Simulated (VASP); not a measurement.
Set up this calculation in VASP 6.6.1, as the native input.

* Task: dielectric tensor
* Functional: r2SCAN
* Potentials or basis: VASP PAW PBE potentials, release 64 (Ga_d, N)
* Cutoff: 520 eV
* k mesh: 8 × 8 × 8
* Occupations: gaussian, width 0.01 eV
* Spin: no spin polarisation
* Dipole correction: no
* Further INCAR settings: ALGO = Normal; EDIFF = 1e-08

The structure of GaN lies in POSCAR:

```
GaN
1.0
    0.0000000000      2.3389106427      2.1467438436
    2.3389106427      0.0000000000      2.1467438436
    2.3389106427      2.3389106427      0.0000000000
Ga N
1 1
Direct
    0.0000000000      0.0000000000      0.0000000000
    0.2500000000      0.2500000000      0.2500000000
```

This cell differs from its parent crystal: epitaxial xy strain +4.0%.

One way to write it, as run:

INCAR

```
PREC = Accurate
ENCUT = 520
EDIFF = 1E-8
ISMEAR = 0
SIGMA = 0.01
LREAL = F
LASPH = T
NELM = 80
ALGO = Normal
ISIF = 2
LWAVE = F
LCHARG = F
METAGGA = R2SCAN
LMIXTAU = T
LCALCEPS = T
```

KPOINTS

```
regular mesh
0
Gamma
  8 8 8
```

Potentials or basis: VASP PAW PBE potentials, release 64 (Ga_d, N).

Run with:

```bash
$ cat potpaw_PBE.64/Ga_d/POTCAR potpaw_PBE.64/N/POTCAR > POTCAR
$ mpirun -np 1 vasp_std > vasp.out
```

Results of the run:

The band gap on the k mesh is 1.70 eV and the electronic dielectric tensor (diagonal) is 5.68, 5.68, 5.54. The born charges (mean of the diagonal) is Ga +2.70; N -2.70 e.

Caveat: the cell differs from its parent crystal (epitaxial xy strain +4.0%).

Wall time 22 min on 1 thread of Intel(R) Xeon(R) 6975P-C (Granite Rapids), on a shared host, peak memory 0.43 GiB.

Follow-up:

There is a warning in the output of the VASP run above:

```
One or more components of EFIELD_PEAD are too large for comfort. In
all probability, you are too near to the onset of Zener tunneling.
Possible SOLUTIONS:
) Choose a smaller electric field.
) Use a less dense grid of k-points.
```

The finite field is too strong for this gap and k mesh. Near the onset of Zener tunnelling the polarised state is no longer stable, and the response needn't be linear. A weaker field also needs a tight EDIFF, as the signal shrinks with it.

So the calculation was run again with this line in the INCAR, and nothing else changed:

```
EFIELD_PEAD = 0.002 0.002 0.002
```

The warning no longer appears.

|  | first run | second run |
| --- | --- | --- |
| electronic dielectric constant, mean of the diagonal | 5.63 | 5.56 |
| largest Born charge in size, mean of the diagonal (e) | 2.70 | 2.74 |

With the change the largest Born charge rises by 0.04 e and the dielectric constant falls by 0.07 (1.2 %). The weaker field's signal is nearer the noise of the electronic convergence, so the difference is a guide to the uncertainty rather than a correction.

Both runs used VASP 6.6.1, the later one in a build with local bug fixes that don't change this comparison. The second took 16 min on one core of an Intel Xeon 6975P-C, on a shared host.
